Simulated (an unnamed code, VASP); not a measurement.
**One calculation of Al5Sn, two programs**

```
CELL_PARAMETERS angstrom
5.55897 0.00000 0.00000
-2.77949 4.81421 0.00000
0.00000 0.00000 4.46376
ATOMIC_POSITIONS crystal
Al 0.00000 0.50000 0.50000
Al 0.33333 0.66667 0.00000
Al 0.66667 0.33333 0.00000
Al 0.50000 0.00000 0.50000
Al 0.50000 0.50000 0.50000
Sn 0.00000 0.00000 0.00000
```

Change from the starting cell: species swapped into the CeFe5 type (P6/mmm, No. 191).

Alike in both runs: task relaxation of cell and atoms; functional PBE; k mesh 9 × 9 × 8; occupations gaussian, width 0.1 eV; no spin polarisation.

|  | VASP | unnamed code |
| --- | --- | --- |
| version | VASP 6.6.1 | unnamed code |
| potentials or method | VASP PAW PBE potentials, release 64 (Al, Sn_d) | scalar-relativistic, plane waves, PAW |
| plane-wave cutoff (eV) | 600 | 420 |
| valence electrons in the cell | 29 | 29 |

|  | VASP | unnamed code | unnamed code less VASP |
| --- | --- | --- | --- |
| gap on the k mesh at the Fermi level, each at its own relaxed structure (eV) | none | none | - |
| relaxed volume (Å³/atom) | 19.83 | 19.84 | +0.018 |
| relaxed cell length with the largest relative difference (Å) | 5.499 | 5.501 | +0.0023 |
| energy change over the relaxation (meV/atom) | -4 | -3 | +0.1 |

A gap of «none» marks a metal or a gap that the smearing closes.

Caveats: the bands computed are all filled at some k points, so no gap is given.

Time and hardware:

|  | VASP | unnamed code |
| --- | --- | --- |
| wall time | not given | 39 s |
| run on | 1 core | 1 thread |
| processor | Intel Xeon Platinum 8559C (Emerald Rapids) | Arm Neoverse V2 |
| launch command | `mpirun -np 1 vasp_std > vasp.out` | `dft run input.yaml --threads 1 --pin off --max-ram 2048MiB --backend cpu --events-out ev --progress --plain --runs-dir out` |

Each time is that of a single run on a host shared with other jobs, which can slow it. The unnamed code's time covers its whole relaxation, of 4 steps. The unnamed code was a development build.

Checking the settings:

There is a warning in the output of the VASP run above:

```
Your highest band is occupied at some k-points! Unless you are
performing a calculation for an insulator or semiconductor, without
unoccupied bands, you have included TOO FEW BANDS!! Please increase
the parameter NBANDS in file INCAR to ensure that the highest band
is unoccupied at all k-points. It is always recommended to include
a few unoccupied bands to accelerate the convergence of
molecular-dynamics runs (even for insulators or semiconductors),
since the presence of unoccupied bands improves wavefunction
prediction and helps to suppress 'band-crossings'.
```

With 18 bands the highest one wasn't always empty. A run without an empty band can't tell whether further states should be occupied, and if they should, its results are off.

The run was repeated with this line in the INCAR, all else as before:

```
NBANDS = 26
```

The warning no longer appears.

|  | first run | second run |
| --- | --- | --- |
| relaxed volume per atom (Å³) | 19.83 | 19.82 |
| relaxed length of the first cell vector (Å) | 5.499 | 5.498 |

Here the values hardly move, which could only be known by checking.

Both runs used VASP 6.6.1, the later one in a build with local bug fixes.
